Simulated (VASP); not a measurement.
# VASP on Ce3B: levels and jobs varied, part 2 of 5

Aim: see what Ce3B gives as the level of theory, the job and the settings change. The cell is invented: it takes the structure of a Materials Project entry for Ce3Al (space group 221 there), with some of its atoms replaced by other elements, volume scaled by an estimate. It may not be a known or stable phase.

VASP 6.6.1, plane waves and PAW; the level of theory is named at each step.

Still holding for the runs below: The magnetic state follows from one typed start and may not be the lowest. The k-mesh is coarse for a metal. Without U or exact exchange f electrons of an open shell on Ce come out too delocalised, which can shrink the cell and pin f bands at the Fermi level.

So far, pressure (GPa): step 2 (relaxation of the start cell) 0.0209.

The structure was built from a prototype and need not be the compound's stable phase.

**3. Second relaxation**

Level of this step: PBE, spin-polarised from a ferromagnetic start; plane waves and PAW (Ce, B); invented cell (VASP).

The basis stayed that of the start cell while the cell moved. A rerun from the cell reached resets it; the error of the finite cutoff stays.

The input, INCAR:

```
SYSTEM = Ce3B
PREC = Accurate
ENCUT = 420
EDIFF = 1E-06
NELM = 100
ISMEAR = -1
SIGMA = 0.05
LREAL = .FALSE.
ALGO = Normal
GGA = PE
ISPIN = 2
MAGMOM = 1 1 1 0
LMAXMIX = 6
LORBIT = 11
LWAVE = .FALSE.
LCHARG = .FALSE.
KPAR = 2
IBRION = 2
NSW = 60
ISIF = 3
EDIFFG = -0.01
```

The input, POSCAR:

```
Ce3B
1.0
    4.3673661331      0.0000000000      0.0000000000
    0.0000000000      4.3673661331      0.0000000000
    0.0000000000      0.0000000000      4.3673661331
Ce B
3 1
Direct
    0.5000000000      0.5000000000      0.0000000000
    0.5000000000      0.0000000000      0.5000000000
    0.0000000000      0.5000000000      0.5000000000
    0.0000000000      0.0000000000      0.0000000000
```

The input, KPOINTS:

```
Automatic mesh
0
Gamma
5 5 5
0 0 0
```

Potentials, in the order of the species: Ce and B (PBE family, release 64).

Started as:

```
mpirun -np 2 vasp_std
```

What it wrote:

```text
[... set-up lines as in an earlier step ...]
 entering main loop
       N       E                     dE             d eps       ncg     rms          rms(c)
DAV:   1     0.407496945091E+03    0.40750E+03   -0.13867E+04  1000   0.169E+03
DAV:   2     0.410373062043E+02   -0.36646E+03   -0.36067E+03  1496   0.356E+02
DAV:   3    -0.202743580060E+02   -0.61312E+02   -0.60689E+02  1640   0.169E+02
DAV:   4    -0.248232558714E+02   -0.45489E+01   -0.44539E+01  1912   0.441E+01
DAV:   5    -0.251920159801E+02   -0.36876E+00   -0.36723E+00  1832   0.123E+01    0.229E+01
DAV:   6    -0.252736098302E+02   -0.81594E-01   -0.46624E+01  1393   0.350E+01    0.123E+01
DAV:   7    -0.239816786163E+02    0.12919E+01   -0.49692E+01  1722   0.395E+01    0.116E+01
DAV:   8    -0.233965747662E+02    0.58510E+00   -0.36829E+00  1725   0.120E+01    0.379E+00
DAV:   9    -0.233528574960E+02    0.43717E-01   -0.98412E-01  1928   0.544E+00    0.991E-01
DAV:  10    -0.233678500610E+02   -0.14993E-01   -0.13024E-01  1944   0.232E+00    0.872E-01
DAV:  11    -0.233713889345E+02   -0.35389E-02   -0.32109E-02  1896   0.102E+00    0.653E-01
DAV:  12    -0.233714075547E+02   -0.18620E-04   -0.14162E-02  1856   0.848E-01    0.282E-01
DAV:  13    -0.233717126399E+02   -0.30509E-03   -0.47050E-03  1864   0.457E-01    0.970E-02
DAV:  14    -0.233718380981E+02   -0.12546E-03   -0.10214E-03  1952   0.192E-01    0.673E-02
DAV:  15    -0.233719672015E+02   -0.12910E-03   -0.76301E-04  1790   0.181E-01    0.644E-02
DAV:  16    -0.233720055270E+02   -0.38326E-04   -0.14151E-04  1920   0.732E-02    0.511E-02
DAV:  17    -0.233720393151E+02   -0.33788E-04   -0.11617E-04  1748   0.646E-02    0.349E-02
DAV:  18    -0.233720526409E+02   -0.13326E-04   -0.48287E-05  1781   0.400E-02    0.205E-02
DAV:  19    -0.233720581084E+02   -0.54675E-05   -0.31620E-05  1654   0.328E-02    0.930E-03
DAV:  20    -0.233720581806E+02   -0.72249E-07   -0.13404E-05  1563   0.226E-02    0.407E-03
DAV:  21    -0.233720584412E+02   -0.26059E-06   -0.24776E-06  1066   0.143E-02
   1 F= -.23372058E+02 E0= -.23323480E+02  d E =-.233721E+02  mag=     0.9298
 curvature:   0.00 expect dE= 0.000E+00 dE for cont linesearch  0.000E+00
 trial: gam= 0.00000 g(F)=  0.000E+00 g(S)=  0.221E-04 ort = 0.000E+00 (trialstep = 0.100E+01)
 search vector abs. value=  0.221E-04
 reached required accuracy - stopping structural energy minimisation
```

It took 74 s on 2 MPI ranks of AMD EPYC 7R43, shared host; peak memory 0.32 GiB.

OUTCAR, selected parts (step 3):

```text
  LATTYP: Found a simple cubic cell.
 ALAT       =     4.3673661331

The static configuration has the point symmetry O_h .

 Found     10 irreducible k-points:

   dimension x,y,z NGX =    30 NGY =   30 NGZ =   30
   dimension x,y,z NGXF=    60 NGYF=   60 NGZF=   60

   ENCUT  =  420.0 eV  30.87 Ry    5.56 a.u.   7.30  7.30  7.30*2*pi/ulx,y,z

   NELECT =      39.0000    total number of electrons

 E-fermi :   9.2232

 spin component 1
 k-point     1 :       0.0000    0.0000    0.0000
  band No.  band energies     occupation
    ...
     19       7.9180      1.00000
     20       9.0666      0.95816
     21       9.0666      0.95816
     22       9.0666      0.95816
     23       9.1571      0.78950
     24       9.7593      0.00002
     25       9.7605      0.00002

 k-point     2 :       0.2000    0.0000    0.0000
  band No.  band energies     occupation
    ...
     19       8.4696      1.00000
     20       9.0747      0.95118
     21       9.0747      0.95118
     22       9.1314      0.86245
     23       9.1652      0.76110
     24       9.6432      0.00022
     25       9.7945      0.00001

 k-point     3 :       0.4000    0.0000    0.0000
  band No.  band energies     occupation
    ...
     15       7.7212      1.00000
     16       7.8040      1.00000
     17       8.1006      1.00000
     18       8.1006      1.00000
     19       9.0773      0.94872
     20       9.3227      0.12012
     21       9.4363      0.01389
     22       9.4363      0.01389
     23       9.4401      0.01290
     24       9.6933      0.00008
    ...

 k-point     4 :       0.2000    0.2000    0.0000
  band No.  band energies     occupation
    ...
     16       7.6772      1.00000
     17       7.9480      1.00000
     18       8.2633      1.00000
     19       8.3352      1.00000
     20       8.7302      0.99995
     21       9.4045      0.02590
     22       9.4109      0.02287
     23       9.4742      0.00656
     24       9.6349      0.00027
     25       9.7060      0.00006

  Total       -0.0247361     -0.0247361     -0.0247361     -0.0000000     -0.0000000      0.0000000
  in kB       -0.4757555     -0.4757555     -0.4757555     -0.0000000     -0.0000000      0.0000000
  external PRESSURE =      -0.4757555 kB  Pullay stress =       0.0000000 kB

  energy-cutoff  :      420.00
  volume of cell :       83.30
      direct lattice vectors                 reciprocal lattice vectors
     4.367366133  0.000000000  0.000000000     0.228970956  0.000000000  0.000000000
     0.000000000  4.367366133  0.000000000     0.000000000  0.228970956  0.000000000
     0.000000000  0.000000000  4.367366133     0.000000000  0.000000000  0.228970956

 POSITION                                       TOTAL-FORCE (eV/Angst)
 -----------------------------------------------------------------------------------
      2.18368      2.18368      0.00000         0.000000      0.000000      0.000000
      2.18368      0.00000      2.18368         0.000000      0.000000      0.000000
      0.00000      2.18368      2.18368         0.000000      0.000000      0.000000
      0.00000      0.00000      0.00000         0.000000      0.000000      0.000000
 -----------------------------------------------------------------------------------
    total drift:                                0.000000      0.000000     -0.000000

  FREE ENERGIE OF THE ION-ELECTRON SYSTEM (eV)
  ---------------------------------------------------
  free  energy   TOTEN  =       -23.3720584412 eV

  energy  without entropy=      -23.2749024215  energy(sigma->0) =      -23.32348043

 total charge
# of ion       s       p       d       f       tot
--------------------------------------------------
    1        2.054   5.583   1.346   1.059  10.042
    2        2.054   5.583   1.346   1.059  10.042
    3        2.054   5.583   1.346   1.059  10.042
    4        0.699   0.819   0.000   0.000   1.518
--------------------------------------------------
tot          6.861  17.569   4.037   3.176  31.643

 magnetization (x)
# of ion       s       p       d       f       tot
--------------------------------------------------
    1        0.002   0.001   0.042   0.234   0.279
    2        0.002   0.001   0.042   0.234   0.279
    3        0.002   0.001   0.042   0.234   0.279
    4       -0.002  -0.014   0.000   0.000  -0.016
--------------------------------------------------
tot          0.005  -0.012   0.126   0.701   0.820

[... 4 parts as in an earlier step ...]

[... 10 further parts left out ...]
```

Little changed from the start: no atom moved by 0.005 Å and no cell edge by 0.1 %.

This step gave:

```yaml
free_energy_toten: -23.37 eV
energy_at_zero_smearing: -23.32 eV
fermi_energy: 9.223 eV
pressure: -0.04758 GPa
moment_of_the_cell_from_the_last_line_of_the_log: 0.9298 μB
scf_cycles_over_all_ionic_steps: 21
```

It ends with forces that vanish by symmetry and a pressure of -0.05 GPa. The volume moved by under 0.01 %: the run met its threshold at the first step.

**4. Reference run**

A single point writes out the density, ELF and the potential.

Edit INCAR of step 3 so:

```diff
@@ -15,7 +15,5 @@
 LWAVE = .FALSE.
-LCHARG = .FALSE.
-KPAR = 2
-IBRION = 2
-NSW = 60
-ISIF = 3
-EDIFFG = -0.01
+LCHARG = .TRUE.
+ISIF = 2
+LELF = .TRUE.
+LVHAR = .TRUE.
```

POSCAR is that of step 3.

KPOINTS is that of step 3.

Started as:

```
mpirun -np 2 vasp_std
```

What it wrote:

```text
[banner, memory and clock lines left out]
running    2 mpi-ranks, on    1 nodes
 distrk:  each k-point on    2 cores,    1 groups
 distr:  one band on    1 cores,    2 groups

 POSCAR found type information on POSCAR CeB
 POSCAR found :  2 types and       4 ions
 LDA part: xc-table for (Slater+PW92), standard interpolation
 POSCAR, INCAR and KPOINTS ok, starting setup
 FFT: planning ... GRIDC
 FFT: planning ... GRID_SOFT
 FFT: planning ... GRID
 WAVECAR not read
 entering main loop
       N       E                     dE             d eps       ncg     rms          rms(c)
DAV:   1     0.401948444348E+03    0.40195E+03   -0.13799E+04  1040   0.162E+03
DAV:   2     0.417251962124E+02   -0.36022E+03   -0.35284E+03  1472   0.344E+02
DAV:   3    -0.206553068018E+02   -0.62381E+02   -0.61420E+02  1680   0.167E+02
DAV:   4    -0.248224492854E+02   -0.41671E+01   -0.40860E+01  1944   0.423E+01
DAV:   5    -0.251856724652E+02   -0.36322E+00   -0.36151E+00  1952   0.122E+01    0.230E+01
DAV:   6    -0.252907730690E+02   -0.10510E+00   -0.46487E+01  1498   0.339E+01    0.125E+01
DAV:   7    -0.239795548848E+02    0.13112E+01   -0.48757E+01  1790   0.384E+01    0.117E+01
DAV:   8    -0.233931474356E+02    0.58641E+00   -0.37240E+00  1742   0.117E+01    0.373E+00
DAV:   9    -0.233527373502E+02    0.40410E-01   -0.10520E+00  2000   0.515E+00    0.107E+00
DAV:  10    -0.233673257264E+02   -0.14588E-01   -0.13278E-01  2008   0.228E+00    0.862E-01
DAV:  11    -0.233715332131E+02   -0.42075E-02   -0.30877E-02  2008   0.900E-01    0.715E-01
DAV:  12    -0.233714458911E+02    0.87322E-04   -0.14635E-02  1920   0.852E-01    0.306E-01
DAV:  13    -0.233717323054E+02   -0.28641E-03   -0.51367E-03  1944   0.455E-01    0.968E-02
DAV:  14    -0.233718472865E+02   -0.11498E-03   -0.96253E-04  2048   0.181E-01    0.743E-02
DAV:  15    -0.233719570264E+02   -0.10974E-03   -0.68734E-04  1864   0.169E-01    0.690E-02
DAV:  16    -0.233720060890E+02   -0.49063E-04   -0.18661E-04  1968   0.822E-02    0.534E-02
DAV:  17    -0.233720364063E+02   -0.30317E-04   -0.97798E-05  1856   0.579E-02    0.379E-02
DAV:  18    -0.233720503338E+02   -0.13928E-04   -0.36143E-05  1880   0.349E-02    0.245E-02
DAV:  19    -0.233720578937E+02   -0.75599E-05   -0.34539E-05  1792   0.328E-02    0.120E-02
DAV:  20    -0.233720585057E+02   -0.61199E-06   -0.31628E-05  1712   0.311E-02    0.389E-03
DAV:  21    -0.233720589890E+02   -0.48326E-06   -0.30336E-06  1168   0.134E-02
   1 F= -.23372059E+02 E0= -.23323475E+02  d E =-.971689E-01  mag=     0.9302
```

Run time: 77 s. Hardware: 2 MPI ranks; peak memory 0.26 GiB; 2.5 min of CPU time.

OUTCAR, selected parts (step 4):

```text
The static configuration has the point symmetry O_h .

 Found     10 irreducible k-points:

   k-points           NKPTS =     10   k-points in BZ     NKDIM =     10   number of bands    NBANDS=     26

   NELECT =      39.0000    total number of electrons

 E-fermi :   9.2231

 spin component 1
 k-point     1 :       0.0000    0.0000    0.0000
  band No.  band energies     occupation
    ...
     19       7.9180      1.00000
     20       9.0666      0.95816
     21       9.0666      0.95816
     22       9.0666      0.95816
     23       9.1570      0.78939
     24       9.7593      0.00002
     25       9.7593      0.00002
     26       9.7594      0.00002

 k-point     2 :       0.2000    0.0000    0.0000
  band No.  band energies     occupation
    ...
     19       8.4696      1.00000
     20       9.0747      0.95116
     21       9.0747      0.95116
     22       9.1314      0.86237
     23       9.1652      0.76102
     24       9.6431      0.00022
     25       9.7937      0.00001
     26       9.8093      0.00001

 k-point     3 :       0.4000    0.0000    0.0000
  band No.  band energies     occupation
    ...
     15       7.7212      1.00000
     16       7.8040      1.00000
     17       8.1006      1.00000
     18       8.1006      1.00000
     19       9.0773      0.94868
     20       9.3227      0.12008
     21       9.4363      0.01389
     22       9.4363      0.01389
     23       9.4400      0.01289
     24       9.6932      0.00008
    ...

 k-point     4 :       0.2000    0.2000    0.0000
  band No.  band energies     occupation
    ...
     16       7.6772      1.00000
     17       7.9480      1.00000
     18       8.2634      1.00000
     19       8.3352      1.00000
     20       8.7302      0.99995
     21       9.4045      0.02588
     22       9.4109      0.02286
     23       9.4742      0.00656
     24       9.6349      0.00027
     25       9.7059      0.00006
    ...

  Total       -0.0221974     -0.0221974     -0.0221974     -0.0000000     -0.0000000      0.0000000
  in kB       -0.4269268     -0.4269268     -0.4269268     -0.0000000     -0.0000000      0.0000000
  external PRESSURE =      -0.4269268 kB  Pullay stress =       0.0000000 kB

  FREE ENERGIE OF THE ION-ELECTRON SYSTEM (eV)
  ---------------------------------------------------
  free  energy   TOTEN  =       -23.3720589890 eV

  energy  without entropy=      -23.2748900629  energy(sigma->0) =      -23.32347453

[... 10 parts as in an earlier step ...]

[... 9 further parts left out ...]
```

With spin, VASP writes an ELF for each channel.

Numbers from this step:

```
SCF cycles                                        : 21
bands                                             : 26
pressure                                          : -0.04269 GPa
moment of the cell, from the last line of the log : 0.9302 μB
```

Spin density in the ac plane at fractional y = 0.000, with atoms of Ce and B within 0.2 Å of it.

Ten even steps from '0' (-0.01 e/Å³) to '9' (0.24 e/Å³), each cell a mean:
```
00000000000000
00000000000000
00000000000000
00000000000000
00000012100000
00000256410000
00001389620000
00000268510000
00000023200000
00000001000000
00000000000000
00000000000000
00000000000000
00000000000000
```
Columns run along a (4.4 Å), rows up along c (4.4 Å). Atoms in or near the plane, at fractional coordinates: Ce at (0.50, 0.50), B at (0.00, 0.00).

ELF of up spins in the ac plane at fractional y = 0.000, with atoms of Ce and B within 0.2 Å of it. It is the smooth field of the valence electrons, not physical close to the nuclei.

Ten even steps from '0' (0.05) to '9' (0.86), each cell a mean:
```
14886433347873
67874211125787
88741122212578
76412477631257
54114899973124
42138986896213
32149940697213
42138964897213
53126999984124
65312689842146
88631234311478
88863111114788
35885322246874
03886543457861
```
Columns run along a (4.4 Å), rows up along c (4.4 Å). Atoms in or near the plane, at fractional coordinates: Ce at (0.50, 0.50), B at (0.00, 0.00).

Electrostatic potential energy in the ac plane at fractional y = 0.000, with atoms of Ce and B within 0.2 Å of it. With pseudopotentials it is smooth inside the atoms' cores, unlike the true potential.

Values in eV, 14 rows by 14 columns, each cell a mean:
```
-13 -27 -12   0   3   3   2   2   2   3   2  -2 -20 -24
-24 -17  -3   1   2   1   0   0   1   2   2   0  -8 -20
 -3  -1   1   1   0  -3  -5  -6  -4  -1   1   1   0  -2
  2   2   2   0  -4 -12 -18 -21 -16  -8  -3   1   2   2
  3   3   1  -3 -12 -30 -43 -47 -39 -22  -8  -1   2   3
  3   2  -1  -7 -24 -49 -65 -68 -62 -39 -16  -4   1   2
  2   1  -2  -9 -29 -58 -69 -69 -68 -47 -21  -6   0   2
  3   2  -1  -8 -26 -53 -68 -69 -65 -43 -18  -5   0   2
  3   2   0  -5 -17 -38 -53 -58 -49 -30 -12  -3   1   3
  3   3   2  -1  -7 -17 -26 -29 -24 -12  -4   0   2   3
  0   0   1   1  -1  -5  -8  -9  -7  -3   0   1   1   0
-16  -9  -1   1   2   0  -1  -2  -1   1   2   1  -3 -12
-22 -26  -9   0   3   2   2   1   2   3   2  -1 -17 -27
  1 -22 -16   0   3   3   3   2   3   3   2  -3 -24 -13
```
Columns run along a (4.4 Å; values clipped at the 3rd and 97th percentile), rows up along c (4.4 Å). Atoms in or near the plane, at fractional coordinates: Ce at (0.50, 0.50), B at (0.00, 0.00).

In this run the pressure is -0.04 GPa, small enough to go on; single stress components reach 0.04 GPa.

(Continued in part 3 of 5.)

[Lines on the potential files, build, host, timing and source positions are cut from VASP's logs without a mark.]

[Logs are printed without paths, hosts, clocks, repeated set-up lines and the standing remarks that a program may print on its own settings, such as how far it seeks lower states.]

[Hosts, paths, dates, database ids (printed as entryN), source tags and the programs' standing remarks are cut or masked in the printed files.]

[In band tables of VASP the shares of atoms and orbitals are scaled to a sum of 1 inside the atoms' spheres.]
